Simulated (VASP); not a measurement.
A run of VASP 6.6.1 is set up as follows.

The input INCAR:

```
ALGO = Normal
EDIFF = 1E-6
ENCUT = 520
GGA = PE
ISIF = 2
ISMEAR = 0
ISPIN = 2
LASPH = True
LCHARG = True
LDAU = True
LDAUJ = 0 0
LDAUL = 3 -1
LDAUPRINT = 1
LDAUTYPE = 2
LDAUU = 6 0
LELF = True
LMAXMIX = 6
LORBIT = 11
LREAL = False
LVHAR = True
LWAVE = False
MAGMOM = 7.79 7.79 7.79 -0.19
NBANDS = 40
NELM = 150
PREC = Accurate
SIGMA = 0.05
```

File KPOINTS:

```
k-points
0
Gamma
  6 6 6
```

POSCAR

```
Eu3Si
1.0
    4.9072095056      0.0000000000      0.0000000000
    0.0000000000      4.9072095056      0.0000000000
    0.0000000000      0.0000000000      4.9072095056
Eu Si
3 1
Direct
    0.0000000000      0.5000000000      0.5000000000
    0.5000000000      0.5000000000      0.0000000000
    0.5000000000      0.0000000000      0.5000000000
    0.0000000000      0.0000000000      0.0000000000
```

Potentials or basis: VASP PAW PBE potentials, release 64 (Eu, Si).

The run is started by

```console
$ cat potpaw_PBE.64/Eu/POTCAR potpaw_PBE.64/Si/POTCAR > POTCAR
$ mpirun -np 1 vasp_std > vasp.out
```

Question: What does it give for the site moments?

Answer: Eu +6.81; Si -0.09 μB.

Question: Predict the net moment.

Answer: 21.69 μB per cell.

Question: What does it give for the pressure?

Answer: 1.6 GPa.

Eigenvalues of the final occupation matrices:
| site | spin | trace | eigenvalues |
| --- | --- | --- | --- |
| site 1 f | 1 | 6.80 | 0.97 0.97 0.97 0.97 0.97 0.97 0.97 |
| site 1 f | 2 | 0.00 | 0.00 0.00 0.00 0.00 0.00 0.00 0.00 |
| site 2 f | 1 | 6.80 | 0.97 0.97 0.97 0.97 0.97 0.97 0.97 |
| site 2 f | 2 | 0.00 | 0.00 0.00 0.00 0.00 0.00 0.00 0.00 |
| site 3 f | 1 | 6.80 | 0.97 0.97 0.97 0.97 0.97 0.97 0.97 |
| site 3 f | 2 | 0.00 | 0.00 0.00 0.00 0.00 0.00 0.00 0.00 |

Caveat: the highest band isn't always empty, so the run may have too few bands; spin-orbit coupling is left out, which moves the levels of the heavy elements.

Run time: the PBE+U single point behind this (4 atoms in its input) took 6.2 min on one MPI rank of Intel Xeon Platinum 8488C (Sapphire Rapids). The host was shared, so the time is rough.

Follow-up:

The output of the VASP run above holds a warning:

```
Your highest band is occupied at some k-points! Unless you are
performing a calculation for an insulator or semiconductor, without
unoccupied bands, you have included TOO FEW BANDS!! Please increase
the parameter NBANDS in file INCAR to ensure that the highest band
is unoccupied at all k-points. It is always recommended to include
a few unoccupied bands to accelerate the convergence of
molecular-dynamics runs (even for insulators or semiconductors),
since the presence of unoccupied bands improves wavefunction
prediction and helps to suppress 'band-crossings'.
```

With 40 bands the highest one wasn't always empty. A run without an empty band can't tell whether further states should be occupied, and if they should, its results are off.

The run was repeated with this line in the INCAR, and nothing else changed:

```
NBANDS = 56
```

The warning no longer appears.

|  | first run | second run |
| --- | --- | --- |
| pressure (GPa) | 1.64 | 1.66 |
| size of the cell's net moment (μB) | 21.69 | 21.69 |

Here the values hardly move, which could only be known by checking.

Both runs used VASP 6.6.1, the later one in a build with local bug fixes. The second took 5.7 min on one core of an Intel Xeon Platinum 8375C, on a shared host.
